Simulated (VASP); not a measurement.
Wanted: the native input for a VASP 6.6.1 run.

| Property | Result |
| --- | --- |
| Task | dielectric tensor |
| Functional | r2SCAN |
| Potentials or basis | VASP PAW PBE potentials, release 64 (Si) |
| Cutoff | 520 eV |
| k mesh | 6 × 6 × 6 |
| Occupations | gaussian, width 0.01 eV |
| Spin | no spin polarisation |
| Dipole correction | no |
| Further INCAR settings | ALGO = Normal; EDIFF = 1e-08 |

The structure of Si lies in POSCAR:

```
Si
1.0
    0.0000000000      2.6948977067      2.6948977067
    2.6948977067      0.0000000000      2.6948977067
    2.6948977067      2.6948977067      0.0000000000
Si
2
Direct
    0.0000000000      0.0000000000      0.0000000000
    0.2500000000      0.2500000000      0.2500000000
```

This cell differs from its parent crystal: strain -1.0%.

The input as run:

INCAR

```
PREC     = Accurate       # precision mode
ENCUT    = 520            # plane-wave cutoff, eV
EDIFF    = 1E-8           # SCF threshold, eV
ISMEAR   = 0              # smearing method
SIGMA    = 0.01           # smearing width, eV
LREAL    = False          # projectors in reciprocal space
LASPH    = True           # aspherical terms in the spheres
NELM     = 80             # most SCF steps
ALGO     = Normal         # electronic algorithm
ISIF     = 2              # what is computed and relaxed
LWAVE    = False          # write WAVECAR
LCHARG   = False          # write CHGCAR
METAGGA  = R2SCAN         # meta-GGA
LMIXTAU  = True         
LCALCEPS = True
```

KPOINTS

```
regular mesh
0
Gamma
  6 6 6
```

Potentials or basis: VASP PAW PBE potentials, release 64 (Si).

Command:

```bash
$ cat potpaw_PBE.64/Si/POTCAR > POTCAR
$ mpirun -np 1 vasp_std > vasp.out
```

Results of the run:

```json
{
 "Band gap on the k mesh": "0.87 eV, indirect (least direct gap 2.77 eV)",
 "Electronic dielectric tensor (diagonal)": "11.16",
 "Born charges (mean of the diagonal)": "Si +0.00 e"
}
```

Caveat: the cell differs from its parent crystal (strain -1.0%).

It took 13 min on 1 thread of Intel Xeon 6975P-C, with other jobs on the host, peak memory 0.23 GiB.

Refining the calculation:

There is a warning in the output of the VASP run above:

```
One or more components of EFIELD_PEAD are too large for comfort. In
all probability, you are too near to the onset of Zener tunneling.
Possible SOLUTIONS:
) Choose a smaller electric field.
) Use a less dense grid of k-points.
```

The finite field is too strong for this gap and k mesh. Near the onset of Zener tunnelling the polarised state is no longer stable, and the response needn't be linear. A weaker field also needs a tight EDIFF, as the signal shrinks with it.

The run was repeated with this line in the INCAR, and nothing else changed:

```
EFIELD_PEAD = 0.002 0.002 0.002
```

The warning no longer appears.

|  | first run | second run |
| --- | --- | --- |
| electronic dielectric constant, mean of the diagonal | 11.16 | 11.22 |

Here the values hardly move, which could only be known by checking.

Both runs used VASP 6.6.1, the later one in a build with local bug fixes. The second took 292 s on one core of an Intel Xeon 6975P-C, on a shared host.
